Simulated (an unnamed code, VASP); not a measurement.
# WS2 in two plane-wave programs

Aim: how closely do two programs agree when they are given the same cell, functional and k mesh? The cell is taken from a series of runs on this material, whose earlier steps may have relaxed, scaled, displaced or heated it; both programs get it as it stands.

Calculated with the unnamed code; plane waves, with VASP 6.6.1 beside it; PBEsol.

### 1. The starting structure

The cell holds 3 atoms: 1 W and 2 S. Its edges and angles: a = 3.144 Å, b = 3.215 Å, c = 29.504 Å, α = 90.0°, β = 90.0°, γ = 119.3°. Vacuum lies along c.

### 2. VASP: zone-centre phonons, PBEsol, pair 1

Second derivatives magnify differences that forces hide, and they need a tight electronic threshold.

Lines of VASP's logs that name or quote its potential files are left out.

Input file INCAR:

```
SYSTEM = WS2
PREC = Accurate
ENCUT = 600
EDIFF = 1E-08
NELM = 120
ISMEAR = 1
SIGMA = 0.2
LREAL = .FALSE.
ALGO = Normal
GGA = PS
NBANDS = 15
LASPH = .TRUE.
LORBIT = 11
LWAVE = .FALSE.
LCHARG = .FALSE.
ISIF = 2
LDIPOL = .TRUE.
IDIPOL = 3
DIPOL = 0.5 0.5 0.339
LVHAR = .TRUE.
IBRION = 8
GGA_COMPAT = .FALSE.
NELMDL = -8
KPAR = 2
```

Input file POSCAR:

```
WS2
1.0
    3.1443413190      0.0000000000      0.0000000000
   -1.5721706595      2.8047718443      0.0000000000
    0.0000000000      0.0000000000     29.5040000000
W S
1 2
Direct
    0.0000000000      0.0000000000      0.3389370933
    0.3296373808      0.6592747615      0.3919376220
    0.6703626192      0.3407252385      0.2859365646
```

Input file KPOINTS:

```
Automatic mesh
0
Gamma
15 15 1
0 0 0
```

Potentials, in the order of the species: W and S (PBE family, release 64).

Command:

```
mpirun -np 2 vasp_std
```

Numbers of over 12 decimals in the logs are rounded to 6 here.

What it wrote:

```text
[banner, memory and clock lines left out]
running    2 mpi-ranks, on    1 nodes
 distrk:  each k-point on    1 cores,    2 groups
 distr:  one band on    1 cores,    1 groups

 POSCAR found type information on POSCAR W S
 POSCAR found :  2 types and       3 ions
|                                                                             |
|               ----> ADVICE to this user running VASP <----                  |
|                                                                             |
|     You enforced a specific xc type in the INCAR file but a different       |
|     [... a line on the potential file left out ...]
|     I HOPE YOU KNOW WHAT YOU ARE DOING!                                     |
|                                                                             |

 LDA part: xc-table for (Slater+PW92), standard interpolation
 POSCAR, INCAR and KPOINTS ok, starting setup
 FFT: planning ... GRIDC
 FFT: planning ... GRID_SOFT
 FFT: planning ... GRID
 WAVECAR not read
 entering main loop
       N       E                     dE             d eps       ncg     rms          rms(c)
DAV:   1     0.145595575988E+03    0.14560E+03   -0.60595E+03  1920   0.943E+02
DAV:   2    -0.603983132869E+01   -0.15164E+03   -0.14170E+03  3345   0.166E+02
DAV:   3    -0.254113492534E+02   -0.19372E+02   -0.19178E+02  2641   0.748E+01
DAV:   4    -0.258452433831E+02   -0.43389E+00   -0.43098E+00  2673   0.139E+01
DAV:   5    -0.258554186332E+02   -0.10175E-01   -0.10171E-01  2732   0.205E+00
DAV:   6    -0.258557926132E+02   -0.37398E-03   -0.37397E-03  2709   0.403E-01
DAV:   7    -0.258558084546E+02   -0.15841E-04   -0.15841E-04  2778   0.771E-02
DAV:   8    -0.258558091460E+02   -0.69140E-06   -0.69159E-06  2745   0.158E-02    0.271E+01
DAV:   9    -0.246413421836E+02    0.12145E+01   -0.38263E+00  2929   0.141E+01    0.120E+01
DAV:  10    -0.245350329776E+02    0.10631E+00   -0.18725E+00  2437   0.105E+01    0.651E+00
DAV:  11    -0.243704303045E+02    0.16460E+00   -0.29040E-01  2445   0.465E+00    0.982E-01
DAV:  12    -0.243706276044E+02   -0.19730E-03   -0.51518E-02  2720   0.151E+00    0.415E-01
DAV:  13    -0.243686255835E+02    0.20020E-02   -0.74709E-03  2601   0.655E-01    0.199E-01
DAV:  14    -0.243685498419E+02    0.75742E-04   -0.80312E-04  2550   0.224E-01    0.722E-02
[...]
DAV:  24    -0.243687566154E+02   -0.45712E-05   -0.16614E-07  2415   0.119E-03    0.370E-04
DAV:  25    -0.243687578454E+02   -0.12300E-05   -0.15068E-08  2284   0.517E-04    0.154E-04
DAV:  26    -0.243687587738E+02   -0.92839E-06   -0.17696E-08  1967   0.455E-04    0.171E-04
DAV:  27    -0.243687590151E+02   -0.24123E-06   -0.24511E-09  2131   0.252E-04    0.101E-04
DAV:  28    -0.243687590461E+02   -0.31008E-07    0.50518E-10  2115   0.136E-04    0.114E-04
DAV:  29    -0.243687590734E+02   -0.27339E-07    0.70333E-10  1786   0.574E-05    0.376E-05
DAV:  30    -0.243687590916E+02   -0.18201E-07    0.72547E-10  1772   0.512E-05    0.143E-05
DAV:  31    -0.243687590954E+02   -0.37580E-08    0.81123E-10  1737   0.299E-05
   1 F= -.24368759E+02 E0= -.24369004E+02  d E =0.734012E-03
 Linear response reoptimize wavefunctions to high precision
DAV:   1    -0.243687590960E+02   -0.68053E-09    0.82703E-10  1821   0.121E-05
DAV:   2    -0.243687590960E+02    0.37289E-10    0.83384E-10  1716   0.544E-06
 Linear response DOF=           6
 Linear response progress:
  Degree of freedom:   1/  6
       N       E                     dE             d eps       ncg     rms          rms(c)
RMM:   1    -0.112789144640E+00   -0.11279E+00   -0.10027E-01  3634   0.181E+00
RMM:   2    -0.109478046733E+00    0.33111E-02   -0.39425E-03  3075   0.378E-01    0.135E-01
RMM:   3    -0.108984390113E+00    0.49366E-03   -0.31959E-04  3096   0.944E-02    0.763E-02
RMM:   4    -0.108865655285E+00    0.11873E-03   -0.29004E-04  3068   0.102E-01    0.111E-02
RMM:   5    -0.108886682609E+00   -0.21027E-04   -0.38175E-06  3387   0.149E-02    0.360E-03
RMM:   6    -0.108893761741E+00   -0.70791E-05   -0.14854E-06  3320   0.340E-03    0.105E-03
[...]
Linear response progress:
  Degree of freedom:   2/  6
       N       E                     dE             d eps       ncg     rms          rms(c)
RMM:   1    -0.112348894442E+00   -0.11235E+00   -0.98054E-02  3656   0.181E+00
RMM:   2    -0.109256446791E+00    0.30924E-02   -0.37123E-03  3110   0.385E-01    0.134E-01
RMM:   3    -0.108860764165E+00    0.39568E-03   -0.29183E-04  3126   0.913E-02    0.763E-02
RMM:   4    -0.108797809363E+00    0.62955E-04   -0.25509E-04  3153   0.967E-02    0.112E-02
RMM:   5    -0.108810251487E+00   -0.12442E-04   -0.79873E-06  3449   0.159E-02    0.678E-03
RMM:   6    -0.108822191485E+00   -0.11940E-04   -0.38006E-07  3312   0.585E-03    0.133E-03
RMM:   7    -0.108824367766E+00   -0.21763E-05   -0.45708E-07  3424   0.150E-03    0.589E-04
RMM:   8    -0.108824663763E+00   -0.29600E-06    0.14105E-07  3421   0.707E-04    0.193E-04
RMM:   9    -0.108824555606E+00    0.10816E-06   -0.40896E-08  3458   0.253E-04    0.715E-05
RMM:  10    -0.108824380955E+00    0.17465E-06   -0.45855E-08  3398   0.918E-05    0.262E-05
RMM:  11    -0.108824319404E+00    0.61551E-07   -0.90289E-08  3537   0.389E-05    0.810E-06
RMM:  12    -0.108824339795E+00   -0.20390E-07   -0.25622E-08  3543   0.213E-05    0.543E-06
[...]
RMM:  14    -0.147606602193E+00    0.15207E-05   -0.30115E-07  3726   0.580E-04    0.800E-05
[...]
RMM:  18    -0.147602094366E+00    0.25326E-06   -0.66583E-08  3557   0.427E-05    0.911E-06
RMM:  19    -0.147602061682E+00    0.32685E-07   -0.18407E-08  3466   0.224E-05    0.398E-06
RMM:  20    -0.147602093951E+00   -0.32269E-07   -0.20411E-08  3505   0.906E-06    0.229E-06
RMM:  21    -0.147602142809E+00   -0.48858E-07   -0.34500E-09  3335   0.664E-06    0.920E-07
RMM:  22    -0.147602212127E+00   -0.69318E-07   -0.81913E-09  3098   0.584E-06    0.912E-07
RMM:  23    -0.147602279147E+00   -0.67020E-07   -0.13916E-08  3035   0.522E-06    0.105E-06
RMM:  24    -0.147602303444E+00   -0.24297E-07   -0.89080E-09  2772   0.432E-06    0.350E-07
RMM:  25    -0.147602306319E+00   -0.28753E-08   -0.57807E-09  2331   0.385E-06    0.150E-07
 first order change of Fermi-energy   0.14646E+00
 force on displaced ion       1 direction 3 :   0.000   0.780 -21.807
 Linear response progress:
  Degree of freedom:   4/  6
       N       E                     dE             d eps       ncg     rms          rms(c)
RMM:   1    -0.931956921213E-01   -0.93196E-01    0.49977E-03  8103   0.207E+00
RMM:   2    -0.924198253775E-01    0.77587E-03   -0.23895E-03  5558   0.381E-01    0.125E-01
RMM:   3    -0.926724344172E-01   -0.25261E-03   -0.16586E-04  5503   0.738E-02    0.704E-02
RMM:   4    -0.929900109467E-01   -0.31758E-03   -0.91410E-05  5695   0.501E-02    0.130E-02
RMM:   5    -0.929321708631E-01    0.57840E-04   -0.46021E-06  6046   0.125E-02    0.477E-03
RMM:   6    -0.929139602173E-01    0.18211E-04   -0.41469E-07  6117   0.345E-03    0.260E-03
RMM:   7    -0.929174915568E-01   -0.35313E-05   -0.19271E-09  6222   0.829E-04    0.165E-03
RMM:   8    -0.929230226990E-01   -0.55311E-05   -0.39831E-08  5907   0.878E-04    0.342E-04
RMM:   9    -0.929226790367E-01    0.34366E-06    0.39499E-08  6342   0.201E-04    0.197E-04
RMM:  10    -0.929222000754E-01    0.47896E-06   -0.16371E-08  6199   0.685E-05    0.520E-05
RMM:  11    -0.929221019458E-01    0.98130E-07   -0.36833E-09  6384   0.395E-05    0.626E-06
RMM:  12    -0.929221056873E-01   -0.37415E-08    0.15704E-08  6554   0.194E-05    0.477E-06
 first order change of Fermi-energy   0.15463E-02
 force on displaced ion       2 direction 1 :  -7.055   0.037  -0.002
 Linear response progress:
  Degree of freedom:   5/  6
       N       E                     dE             d eps       ncg     rms          rms(c)
RMM:   1    -0.948614671154E-01   -0.94861E-01    0.45723E-03  4573   0.209E+00
RMM:   2    -0.937687144261E-01    0.10928E-02   -0.25357E-03  3137   0.390E-01    0.131E-01
RMM:   3    -0.940192891536E-01   -0.25057E-03   -0.19691E-04  3123   0.782E-02    0.734E-02
[... 3 lines left out ...]
RMM:   7    -0.942641013145E-01   -0.57708E-06    0.24714E-07  3457   0.110E-03    0.202E-03
RMM:   8    -0.942743194006E-01   -0.10218E-04   -0.30256E-07  3204   0.132E-03    0.521E-04
RMM:   9    -0.942742372826E-01    0.82118E-07    0.13181E-07  3485   0.367E-04    0.236E-04
RMM:  10    -0.942740846275E-01    0.15266E-06   -0.27179E-08  3557   0.717E-05    0.179E-04
RMM:  11    -0.942732616076E-01    0.82302E-06    0.15382E-08  3422   0.103E-04    0.384E-05
RMM:  12    -0.942733278331E-01   -0.66225E-07   -0.32419E-08  3610   0.319E-05    0.182E-05
RMM:  13    -0.942732947649E-01    0.33068E-07    0.27051E-08  3551   0.267E-05    0.595E-06
RMM:  14    -0.942732567269E-01    0.38038E-07    0.39453E-09  3692   0.183E-05    0.751E-06
RMM:  15    -0.942732689152E-01   -0.12188E-07   -0.35396E-08  3576   0.188E-05    0.399E-06
RMM:  16    -0.942732801994E-01   -0.11284E-07   -0.14039E-08  3544   0.131E-05    0.226E-06
RMM:  17    -0.942732819944E-01   -0.17949E-08   -0.10817E-08  3305   0.120E-05    0.632E-07
 first order change of Fermi-energy   0.16162E-01
 force on displaced ion       2 direction 2 :   0.000  -6.581   0.223
 Linear response progress:
  Degree of freedom:   6/  6
       N       E                     dE             d eps       ncg     rms          rms(c)
RMM:   1    -0.206497164274E+00   -0.20650E+00   -0.24614E-01  5573   0.252E+00
RMM:   2    -0.153071093997E+00    0.53426E-01   -0.21211E-02  3326   0.843E-01    0.393E-01
RMM:   3    -0.148052954753E+00    0.50181E-02   -0.16441E-02  3461   0.466E-01    0.291E-01
RMM:   4    -0.146964132618E+00    0.10888E-02   -0.13701E-03  3125   0.182E-01    0.163E-01
RMM:   5    -0.147200222162E+00   -0.23609E-03   -0.21112E-04  3211   0.740E-02    0.489E-02
RMM:   6    -0.147417201935E+00   -0.21698E-03   -0.23159E-05  3392   0.219E-02    0.148E-02
RMM:   7    -0.147441738920E+00   -0.24537E-04   -0.59641E-06  3315   0.120E-02    0.784E-03
RMM:   8    -0.147510558933E+00   -0.68820E-04   -0.11644E-06  3373   0.601E-03    0.230E-03
RMM:   9    -0.147559638532E+00   -0.49080E-04   -0.10203E-06  3351   0.407E-03    0.160E-03
RMM:  10    -0.147617950290E+00   -0.58312E-04   -0.13067E-06  3434   0.421E-03    0.102E-03
RMM:  11    -0.147642283778E+00   -0.24333E-04   -0.44703E-07  3604   0.252E-03    0.311E-04
RMM:  12    -0.147645945538E+00   -0.36618E-05    0.80449E-07  3601   0.124E-03    0.187E-04
RMM:  13    -0.147648430906E+00   -0.24854E-05   -0.75171E-08  3637   0.123E-03    0.192E-04
RMM:  14    -0.147645417926E+00    0.30130E-05    0.45887E-07  3686   0.589E-04    0.757E-05
[...]
RMM:  19    -0.147641166945E+00    0.10751E-06    0.28611E-07  3477   0.292E-05    0.352E-06
RMM:  20    -0.147641164175E+00    0.27703E-08    0.32726E-07  3311   0.159E-05    0.146E-06
RMM:  21    -0.147641276155E+00   -0.11198E-06    0.30844E-07  3262   0.153E-05    0.152E-06
RMM:  22    -0.147641353439E+00   -0.77284E-07    0.29874E-07  3050   0.113E-05    0.920E-07
RMM:  23    -0.147641448432E+00   -0.94993E-07    0.29407E-07  3106   0.113E-05    0.861E-07
RMM:  24    -0.147641477138E+00   -0.28706E-07    0.28953E-07  2752   0.106E-05    0.272E-07
RMM:  25    -0.147641484708E+00   -0.75698E-08    0.29082E-07  2545   0.102E-05    0.110E-07
RMM:  26    -0.147641486876E+00   -0.21686E-08    0.28774E-07  2161   0.100E-05    0.356E-08
 first order change of Fermi-energy  -0.30280E+00
 force on displaced ion       2 direction 3 :   0.000   0.182 -16.720
 Linear response finished
```

OUTCAR, selected parts (step 2):

```text
ion  position               nearest neighbor table
   1  0.000  0.000  0.339-   3 2.41   2 2.41   3 2.41   2 2.41   3 2.42   2 2.42
   2  0.330  0.659  0.392-   1 2.41   1 2.41   1 2.42
   3  0.670  0.341  0.286-   1 2.41   1 2.41   1 2.42

  LATTYP: Found a base centered orthorhombic cell.
 ALAT       =     3.1443413190
 B/A-ratio  =     1.7840123318
 C/A-ratio  =     9.3832052588

 Subroutine GETGRP returns: Found  4 space group operations
 (whereof  2 operations were pure point group operations)

The static configuration has the point symmetry C_1h.
 The point group associated with its full space group is C_2h.

 Found     64 irreducible k-points:

   k-points           NKPTS =     64   k-points in BZ     NKDIM =     64   number of bands    NBANDS=     15

   dimension x,y,z NGX =    28 NGY =   28 NGZ =  240
   dimension x,y,z NGXF=    56 NGYF=   56 NGZF=  480

   ENCUT  =  600.0 eV  44.10 Ry    6.64 a.u.   6.28  6.42 58.93*2*pi/ulx,y,z

   NELECT =      18.0000    total number of electrons

 k-points in reciprocal lattice and weights: Automatic mesh
   0.00000000  0.00000000  0.00000000       0.004
   0.06666667  0.00000000  0.00000000       0.018
   0.13333333  0.00000000  0.00000000       0.018
   0.20000000 -0.00000000  0.00000000       0.018
   0.26666667  0.00000000  0.00000000       0.018
   0.33333333  0.00000000  0.00000000       0.018
   0.40000000  0.00000000  0.00000000       0.018
   0.46666667 -0.00000000  0.00000000       0.018
   0.00000000  0.06666667  0.00000000       0.009
[...]
0.00000000  0.46666667  0.00000000       0.009
   0.06666667  0.46666667  0.00000000       0.009

 dipolmoment           0.000000      0.000000      0.000000 electrons x Angstroem

 average (electrostatic) potential at core
       1 -48.8616       2 -94.8241       3 -94.8241

  Total       -0.0343089     -1.7258518     -0.0741571      0.0000000      0.0049862      0.0000000
  in kB       -0.2112563    -10.6268846     -0.4566200      0.0000000      0.0307024      0.0000000
  external PRESSURE =      -3.7649203 kB  Pullay stress =       0.0000000 kB

  energy-cutoff  :      600.00
  volume of cell :      260.20
      direct lattice vectors                 reciprocal lattice vectors
     3.144341319  0.000000000  0.000000000     0.318031632  0.178267620  0.000000000
    -1.572170660  2.804771844  0.000000000     0.000000000  0.356535239  0.000000000
     0.000000000  0.000000000 29.504000000     0.000000000  0.000000000  0.033893709

 POSITION                                       TOTAL-FORCE (eV/Angst)
 -----------------------------------------------------------------------------------
      0.00000      0.00000     10.00000         0.000000      0.000000     -0.000000
      0.00000      1.84912     11.56373         0.000000      0.001545     -0.021188
      1.57217      0.95566      8.43627        -0.000000     -0.001545      0.021188
 -----------------------------------------------------------------------------------
    total drift:                               -0.000000     -0.000000      0.000010

 Eigenvectors and eigenvalues of the dynamical matrix
 ----------------------------------------------------

   1 f  =   12.600008 THz    79.168182 2PiTHz  420.291012 cm-1    52.109421 meV
             X         Y         Z           dx          dy          dz
      0.000000  0.000000 10.000000    -0.000000    0.016313   -0.434063
      0.000000  1.849115 11.563728    -0.000000   -0.019957    0.636603
      1.572171  0.955657  8.436272     0.000000   -0.019957    0.636603

   2 f  =   11.241150 THz    70.630231 2PiTHz  374.964414 cm-1    46.489641 meV
             X         Y         Z           dx          dy          dz
      0.000000  0.000000 10.000000    -0.000000    0.000000   -0.000000
      0.000000  1.849115 11.563728    -0.000000   -0.004040    0.707095
      1.572171  0.955657  8.436272     0.000000    0.004040   -0.707095

   3 f  =    8.297679 THz    52.135856 2PiTHz  276.780786 cm-1    34.316428 meV
             X         Y         Z           dx          dy          dz
      0.000000  0.000000 10.000000     0.000000    0.000000   -0.000000
      0.000000  1.849115 11.563728     0.707107    0.000000   -0.000000
      1.572171  0.955657  8.436272    -0.707107   -0.000000   -0.000000

   4 f  =    8.221821 THz    51.659223 2PiTHz  274.250418 cm-1    34.002703 meV
             X         Y         Z           dx          dy          dz
      0.000000  0.000000 10.000000     0.000000    0.000000   -0.000000
      0.000000  1.849115 11.563728    -0.000000    0.707095    0.004040
      1.572171  0.955657  8.436272     0.000000   -0.707095   -0.004040

   5 f  =    7.225998 THz    45.402284 2PiTHz  241.033347 cm-1    29.884313 meV
             X         Y         Z           dx          dy          dz
      0.000000  0.000000 10.000000     0.508807    0.000000   -0.000000
      0.000000  1.849115 11.563728    -0.608735   -0.000000   -0.000000
      1.572171  0.955657  8.436272    -0.608735   -0.000000   -0.000000

   6 f  =    6.634720 THz    41.687173 2PiTHz  221.310428 cm-1    27.438984 meV
             X         Y         Z           dx          dy          dz
      0.000000  0.000000 10.000000    -0.000000    0.508229    0.004980
      0.000000  1.849115 11.563728     0.000000   -0.608497   -0.023890
      1.572171  0.955657  8.436272     0.000000   -0.608497   -0.023890

   7 f/i=    0.000444 THz     0.002787 2PiTHz    0.014798 cm-1     0.001835 meV
             X         Y         Z           dx          dy          dz
      0.000000  0.000000 10.000000    -0.000000   -0.861065   -0.003112
      0.000000  1.849115 11.563728    -0.000000   -0.359551   -0.001300
      1.572171  0.955657  8.436272    -0.000000   -0.359551   -0.001300

   8 f/i=    0.002218 THz     0.013936 2PiTHz    0.073982 cm-1     0.009173 meV
             X         Y         Z           dx          dy          dz
      0.000000  0.000000 10.000000     0.860881   -0.000000   -0.000000
      0.000000  1.849115 11.563728     0.359781   -0.000000   -0.000000
      1.572171  0.955657  8.436272     0.359781   -0.000000   -0.000000

   9 f/i=    1.066896 THz     6.703505 2PiTHz   35.587819 cm-1     4.412325 meV
             X         Y         Z           dx          dy          dz
      0.000000  0.000000 10.000000    -0.000000    0.002076    0.900863
      0.000000  1.849115 11.563728    -0.000000   -0.007494    0.306862
      1.572171  0.955657  8.436272    -0.000000   -0.007494    0.306862

 ELASTIC MODULI CONTR FROM IONIC RELAXATION (kBar)
 Direction    XX          YY          ZZ          XY          YZ          ZX
 --------------------------------------------------------------------------------
 XX        -220.5914   -110.0876   -282.2993      0.0000    127.6450     -0.0000
 YY        -110.0876   -208.1324   -282.8368      0.0000   -111.1164     -0.0000
 ZZ        -282.2993   -282.8368   -492.8085      0.0000      1.3592     -0.0000
 XY           0.0000      0.0000      0.0000    -51.6473      0.0000    111.8018
 YZ         127.6450   -111.1164      1.3592      0.0000   -273.3590     -0.0000
 ZX          -0.0000     -0.0000     -0.0000    111.8018     -0.0000   -242.0196
 --------------------------------------------------------------------------------

 vacuum level on the upper side and lower side of the slab         2.344         2.344
```

This run has no spin polarisation, so a moment on W, if there is one, isn't seen. Energies printed during the response cycles are not total energies of the cell. The PAW data sets were made with PBE, which is usual practice but a small mismatch for other functionals. The data set W keeps the semicore shell frozen, which is cheaper and a little less accurate.

### Correction: the dipole correction in a response run

The input of VASP's phonon run in step 2 combines linear response (IBRION = 8) with the dipole correction (LDIPOL). VASP doesn't warn of that, but in this version the combination can spoil the modes that move atoms along the normal. The modes show it: a free slab can be moved in any direction at no cost, so three of them must be zero, yet only two lie within 10 cm⁻¹ of zero.

The rerun leaves the dipole correction out. Changes to INCAR:

```diff
-LDIPOL = .TRUE.
-IDIPOL = 3
-DIPOL = 0.5 0.5 0.339
-LVHAR = .TRUE.
-KPAR = 2
+KPAR = 8
```

KPAR shares the k points among the ranks. Before and after:

| run | LDIPOL |
| --- | --- |
| first run | on |
| rerun | off |
| finite displacements | on |

The modes in cm⁻¹, with imaginary ones negative and each column sorted, so that a row need not be the same vibration throughout:

| no. | first run | rerun | finite displacements |
| --- | --- | --- | --- |
| 1 | -35.6 | -0.2 | -0.1 |
| 2 | -0.1 | -0.1 | 0.0 |
| 3 | 0.0 | -0.1 | 0.0 |
| 4 | 221.3 | 221.2 | 214.2 |
| 5 | 241.0 | 241.0 | 239.8 |
| 6 | 274.3 | 274.2 | 274.3 |
| 7 | 276.8 | 276.8 | 276.0 |
| 8 | 375.0 | 374.5 | 374.5 |
| 9 | 420.3 | 384.3 | 384.0 |

Finite displacements (IBRION = 6) are an independent check, and do work with the dipole correction. Row by row, the rerun and that check differ most at no. 4 (221.2 against 214.2 cm⁻¹). Where the two methods differ, the frequency stays in doubt. The first run was on 2 MPI ranks of Intel Xeon Platinum 8488C (Sapphire Rapids), shared host. The new runs used another build of VASP 6.6.1, on 8 MPI ranks of AMD EPYC (Zen 3) in a virtual machine, shared host.

Row by row, the first run and the rerun differ most at no. 1 (-35.6 against -0.2 cm⁻¹) and no. 9 (420.3 against 384.3 cm⁻¹). These values supersede the first ones. Other numbers and conclusions above still rest on the first settings, and may be off too.

(Continued in part 2 of 2.)

[Lines on the potential files, build, host, timing and source positions are cut from VASP's logs without a mark.]

[Logs are printed without paths, hosts, clocks, repeated set-up lines and the standing remarks that a program may print on its own settings, such as how far it seeks lower states.]

[Hosts, paths, dates, database ids (printed as entryN), source tags and the programs' standing remarks are cut or masked in the printed files.]

[VASP runs that did not converge can be left out without a line of their own.]
